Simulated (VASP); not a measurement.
Input of a VASP 6.6.1 run:

INCAR

```
PREC = Accurate
ENCUT = 600
EDIFF = 1E-6
ISMEAR = 0
SIGMA = 0.1
LREAL = False
LASPH = True
NELM = 120
ALGO = Normal
ISIF = 2
LWAVE = False
LCHARG = True
GGA = PE
LELF = True
LVHAR = True
NBANDS = 32
GGA_COMPAT = False
```

Contents of KPOINTS:

```
Automatic mesh
0
Gamma
  6 6 4
```

Contents of POSCAR:

```
MgZnO4
1.0
    3.2515632500      0.0000000000      0.0000000000
    0.0000000000      3.2515632500      0.0000000000
    0.0000000000      0.0000000000      5.4857268000
Mg Zn O
1 1 4
Direct
    0.0000000000      0.0000000000      0.0000000000
    0.5000000000      0.5000000000      0.5000000000
    0.0000000000      0.0000000000      0.6013339800
    0.5000000000      0.5000000000      0.1024750000
    0.5000000000      0.5000000000      0.8975250000
    0.0000000000      0.0000000000      0.3986660200
```

Potentials or basis: VASP PAW PBE potentials, release 64 (Mg_sv, Zn, O).

Command:

```sh
$ cat potpaw_PBE.64/Mg_sv/POTCAR potpaw_PBE.64/Zn/POTCAR potpaw_PBE.64/O/POTCAR > POTCAR
$ mpirun -np 1 vasp_std > vasp.out
```

**Question.** Predict the pressure.

**Answer.** 64.1 GPa.

**Question.** Predict the band gap on the k mesh.

**Answer.** Zero (band 23 reaches 6.06 eV, above the bottom of band 24 at 5.25 eV).

**Question.** What does it give for the largest force?

**Answer.** 30.522 eV/Å.

Stress tensor (GPa, compression positive):
```
  3.40   0.00   0.00
  0.00   3.40   0.00
  0.00   0.00 185.41
```

Caveat: the cutoff is under 1.25 times the usual one of these potentials, so pressure, stress and relaxed cells hold a basis-set (Pulay) error; the standard files for N, O and F lose accuracy on very short bonds; forces of over 1 eV/Å act on the atoms, so gaps and moduli don't describe the material at rest.

A second look at the settings:

There is a fault in the input of the VASP run above. ENCUT = 600 eV leaves little margin over the default cutoff (ENMAX) of the Mg_sv potential. An incomplete basis shows most in the stress, where it acts as a false pressure (Pulay stress), and so also in a relaxed cell. The usual choice for stresses is about 1.3 times the largest ENMAX.

So the calculation was run again with this line in the INCAR, all else as before:

```
ENCUT = 650
```

|  | first run | second run |
| --- | --- | --- |
| pressure (GPa) | 64.07 | 63.92 |
| largest force on an atom (eV/Å) | 30.522 | 30.506 |

Here the values hardly move, which could only be known by checking.

Both runs used VASP 6.6.1, the later one in a build with local bug fixes that don't change this comparison. The second took 53 s on one core of an Intel Xeon Platinum 8375C, on a shared host.
